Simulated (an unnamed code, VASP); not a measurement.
# Cross-check of BAs between VASP and the unnamed code, part 2 of 2

Aim: how closely do two programs agree when they are given the same cell, functional and k mesh? The cell is taken from a series of runs on this material, whose earlier steps may have relaxed, scaled, displaced or heated it; both programs get it as it stands.

VASP 6.6.1 and the unnamed code.

So far: Starting point; VASP: G0W0 gap, LDA.

**3. The unnamed code: G0W0 gap, LDA**

Level of this step: the unnamed code beside VASP: G0W0 on Kohn-Sham DFT, plane waves, LDA (unnamed code).

The unnamed code runs on its default PAW (the set named soft_2) files.

The same cell, functional (in two slightly different forms) and mesh now go to the unnamed code, which takes its cutoff from its data sets.

input.yaml reads:

```yaml
crystal:
  lattice:
    - [-1.655146056, -0.955599021, 2.7693020436]
    - [1.655146056, -0.955599021, 2.7693020436]
    - [0.0, 1.9111980419, 2.7693020436]
  atoms:
    - { symbol: B, position: [-0.0007349154, -0.0007349154, -0.0007349154] }
    - { symbol: As, position: [0.7507349154, 0.7507349154, 0.7507349154] }
kpoints:
  mp_grid: { grid: [6, 6, 6] }
hamiltonian:
  xc: lda
scf:
  occupations: { method: fixed }
gw:
  n_empty_bands: 109
  ecut_chi: 150.0
  qp_bands: [v3, c3]
  screening: { model: contour_deformation }
```

Launch:

```
$ dft run input.yaml --threads 8 --pin off --max-ram 18432MiB --backend cpu --events-out ev --progress --plain --runs-dir out
```

Numbers of over 12 decimals in the logs are rounded to 6 here.

Output:

```text
Engine: dft, aarch64-unknown-linux-gnu
Pseudopotentials: kind: paw
Pseudopotential: B, paw, valence charge 3, recommended cutoff 420 eV (normal), B.paw
Pseudopotential: As, paw, valence charge 15, recommended cutoff 420 eV (normal), As.paw
Functional definition: SPW92
  exchange = slater_x
  correlation = pw_c
Crystal: 2 atoms, lattice volume = 26.280 Å³
Basis set: ecut = 420 eV, 531 PW (Γ)
Bands: 13, of which v1, the nominal top of the filled ones, is band 9 counted from 1 (8 counted from 0)
Symmetry: 6 space group operations
Space group: R3m (ITA 160), of the structure as read, at distance tolerance 3.0e-5 Å
k-points: 32 of 216 (time reversal used)
Non-local potential: B, projectors of the file, l = 0: 2, l = 1: 2, l = 2: 1
Non-local potential: As, projectors of the file, l = 0: 2, l = 1: 2, l = 2: 3, l = 3: 1
PAW form: soft (Blöchl's): semilocal exchange-correlation on the pseudo side does not see the compensation charge
PAW frozen core: B, regenerated for the run's functional, and the local potential with it (the file was generated under x = pbe(κ = 0.804, μ = 0.219515), c = pbe(β = 0.066725))
PAW frozen core: As, regenerated for the run's functional, and the local potential with it (the file was generated under x = pbe(κ = 0.804, μ = 0.219515), c = pbe(β = 0.066725))
PAW one-centre angular grid: B, 110 points (default); XC on 64 Gauss nodes
PAW one-centre angular grid: As, 590 points (default); XC on 64 Gauss nodes
Initial density: superposition of atomic densities (neutral atoms: chi_scale 0, normalization atom), corrected by the library's trained network
Initial wavefunctions: pseudopotential atomic-orbital guess
Functional: x = slater, c = lda
SCF iter   1: F=—  HF=-4923.503286 eV  |F-HF|=—  |Δ(HF+E_count)|=         —  Δρ=7.18e-3  dr2=1.32e-2  ethr=1.77e-3  ⟨swp⟩=4.4  Hψ=2095  notcnv=0  defer=49
preconditioner: auto → none  [insulator: Δε(μ)=1.093 eV  Ē_g=12.640 eV  n_scr=8 (ndim 8)  ℏωp=20.5 eV  f_vac=0.000  ε∞_Penn≈3.6]
SCF iter   2: F=—  HF=-4923.498968 eV  |F-HF|=—  |Δ(HF+E_count)|=   4.32e-3  Δρ=2.15e-3  dr2=6.58e-4  ethr=7.31e-5  ⟨swp⟩=2.0  Hψ=757  notcnv=0  defer=60
SCF iter   3: F=—  HF=-4923.498633 eV  |F-HF|=—  |Δ(HF+E_count)|=   3.35e-4  Δρ=1.03e-3  dr2=1.20e-4  ethr=3.66e-6  ⟨swp⟩=2.0  Hψ=772  notcnv=0  defer=60
SCF iter   4: F=—  HF=-4923.498609 eV  |F-HF|=—  |Δ(HF+E_count)|=   2.46e-5  Δρ=4.38e-4  dr2=2.04e-5  ethr=6.68e-7  ⟨swp⟩=1.0  Hψ=416  notcnv=0  defer=13
SCF iter   5: F=—  HF=-4923.498602 eV  |F-HF|=—  |Δ(HF+E_count)|=   6.52e-6  Δρ=9.90e-5  dr2=1.07e-6  ethr=1.13e-7  ⟨swp⟩=2.0  Hψ=657  notcnv=0
SCF iter   6: F=-4923.498602 eV  HF=-4923.498602 eV  |F-HF|=2.31e-9  |Δ(HF+E_count)|=   2.03e-7  Δρ=1.07e-5  dr2=1.13e-8  ethr=5.56e-10  ⟨swp⟩=3.5  Hψ=1688  notcnv=0
SCF 1 converged in 6 iterations: F = -4923.498602 eV  dr2 = 1.13e-8
  greatest PAW one-centre occupation: 0.999 electrons in one spin orbital (limit 2), on the As atom at site 1 (counted from 0), in its partial waves of l = 2
NSCF: frozen V_eff on 32 k-points
G₀W₀ screening: q 1/32
[... further progress lines ...]
NSCF: frozen V_eff on 1 k-points
NSCF: frozen V_eff on 1 k-points
[...]
SCF converged after 6 iterations
Free energy (F): -4923.498602 eV
Harris-Foulkes:  -4923.498602 eV  (|F-HF|=2.31e-9)
Internal energy: -4923.498602 eV  (E = F + TS)
E sigma→0 (E₀):  -4923.498602 eV
Fermi energy:    11.506588 eV
--- Per-component energies (eV) ---
  E_band       = -207.268494
  E_kinetic    = 154.354416
  E_local      = -1671.412193  (includes V_loc(G=0)·N_el)
  E_nonlocal   = -651.919337
  E_hartree    = 929.625358
  E_xc         = -111.680857
  E_vxc        = -118.692915  (∫ρ·V_xc dr)
  E_paw        = -1827.894919  (= ΣΔE_a)
  E_vpaw       = 221.152526  (= ΣTr[D̂ρ^β])
  E_aug_tail   = 0.000006  (compensation charges beyond the density's cutoff)
  E_ewald      = -1746.692141
  E_core_change = 2.121064  (= ΣΔE_core)
  E_smearing   = -0.000000  (= −TS)
  E_closure    = 0.000000  (closes the sum)
  Σ components = -4923.498602   (vs F -4923.498602, Δ=0.00e0)
--- Band table (eV; the first three rows and the last of 32) ---
  k-point 0: bands = [... 5 lower, -4.2951, 11.2844, 11.5066, 11.5066, 14.4183, 14.8620, 14.8620, 16.6113]
  k-point 1: bands = [... 5 lower, -3.8217, 8.5020, 10.5996, 10.7699, 14.7511, 15.4883, 15.7757, 18.4250]
  k-point 2: bands = [... 5 lower, -2.4907, 4.5885, 9.7601, 9.8740, 14.3644, 16.1773, 16.3780, 20.1271]
  k-point 31: bands = [... 5 lower, -1.4882, 2.3946, 9.7270, 9.7270, 14.6566, 16.3814, 16.3814, 20.3624]
[...]
14     9     10.5813   -16.8306     1.1450   -15.3122  0.7916    10.2070    10.2079  root
    14    10     15.6466    -9.1918    -5.0120   -14.8067  0.7851    16.2531    16.2494  root
    14    11     16.1566    -8.7596    -5.1016   -14.4343  0.7819    16.7335    16.7296  root
    14    12     17.0428    -9.0794    -5.1310   -14.6683  0.7793    17.5029    17.5007  root
    15     7      3.8680   -18.6377     4.0274   -14.0407  0.7244     3.2956     3.2984  root
    15     8      7.1415   -17.0133     2.3258   -14.1682  0.7648     6.6194     6.6223  root
    15     9      9.4754   -16.9238     1.5651   -14.9230  0.7855     9.0381     9.0397  root
    15    10     15.0889    -8.7244    -4.8092   -14.0263  0.7932    15.5841    15.5817  root
    15    11     17.0572    -8.2106    -5.3869   -14.0807  0.7746    17.5430    17.5404  root
    15    12     17.2182    -8.0897    -5.4531   -14.1016  0.7732    17.7804    17.7770  root
    16     7      3.0091   -18.6509     4.4360   -13.6305  0.7186     2.4229     2.4247  root
    16     8      7.6354   -17.0746     2.1304   -14.4381  0.7700     7.1263     7.1293  root
    16     9      8.8010   -16.9352     1.8071   -14.6606  0.7811     8.3314     8.3335  root
    16    10     14.5452    -8.3712    -4.6284   -13.4359  0.7987    14.9831    14.9815  root
    16    11     16.9012    -8.5958    -5.4613   -14.5877  0.7714    17.4351    17.4317  root
    16    12     17.8612    -7.9499    -5.5592   -14.0538  0.7711    18.4089    18.4058  root
    17     7      5.8433   -18.3700     3.0692   -14.7509  0.7452     5.2895     5.2934  root
    17     8      8.7465   -16.8759     1.6470   -14.7752  0.7808     8.2908     8.2928  root
    17     9      8.9009   -16.7906     1.7338   -14.6018  0.7820     8.4440     8.4460  root
    17    10     14.1326    -8.6220    -4.4339   -13.4977  0.7990    14.5759    14.5743  root
    17    11     16.5657    -8.4623    -5.4944   -14.4930  0.7728    17.1056    17.1020  root
    17    12     17.7119    -7.5516    -5.2978   -13.2791  0.7802    18.1434    18.1416  root
    18     7      5.7462   -18.1558     3.0643   -14.5435  0.7438     5.1946     5.1983  root
    18     8      8.7904   -17.0606     1.7045   -14.9007  0.7803     8.3329     8.3350  root
[...]
30    11     17.0161    -8.3176    -5.3184   -14.1103  0.7795    17.4929    17.4905  root
    30    12     18.8344    -7.1540    -6.3775   -14.1419  0.7512    19.4488    19.4447  root
    31     7      2.3946   -18.3475     4.6686   -13.1079  0.7171     1.8208     1.8237  root
    31     8      9.7270   -16.9670     1.5081   -15.0336  0.7866     9.3003     9.3017  root
    31     9      9.7270   -16.9670     1.5081   -15.0336  0.7866     9.3003     9.3017  root
    31    10     14.6566   -10.1275    -4.7732   -15.3796  0.7922    15.1376    15.1355  root
    31    11     16.3814    -8.1736    -5.0125   -13.7003  0.7883    16.8984    16.8955  root
    31    12     16.3814    -8.1736    -5.0125   -13.7003  0.7883    16.8984    16.8955  root
```

Run time: 66 s. Hardware: 8 threads of Arm Neoverse V2, shared host; peak memory 0.57 GiB.

**4. Side by side**

Known differences besides the potentials themselves: the two LDA forms differ slightly; fixed occupations in the unnamed code, narrow Gaussian smearing in VASP; the data sets hold 18 valence electrons in the unnamed code (on its default PAW (the set named soft_2) files) and 8 in VASP; the cutoff is 420 eV in the unnamed code and 340 eV in VASP; VASP's log shows a relativistic correction to its local exchange, the unnamed code's none; the unnamed code integrates over frequency by contour deformation, VASP on a grid of NOMEGA points. Total energies have different zeros and are not compared.

The two programs side by side:

```tsv
quantity	unnamed code	VASP	difference
G0W0 gap on the mesh (eV)	1.74	1.70	+0.04
Kohn-Sham gap under it (eV)	1.09	1.08	+0.01
```

**5. Outcome**

* difference in G0W0 gap on the mesh (G0W0 gap, LDA): 0.041 eV

In words: The difference in G0W0 gap on the mesh is 0.041 eV (G0W0 gap, LDA). The data sets hold unlike numbers of valence electrons (18 in the unnamed code and 8 in VASP), so part of the differences comes from the potentials. Such differences can come from data sets, numerical settings and the points named under the comparisons, not from the functional's error against experiment.

[Lines on the potential files, build, host, timing and source positions are cut from VASP's logs without a mark.]

[Logs are printed without paths, hosts, clocks, repeated set-up lines and the standing remarks that a program may print on its own settings, such as how far it seeks lower states.]

[Hosts, paths, dates, database ids (printed as entryN), source tags and the programs' standing remarks are cut or masked in the printed files.]
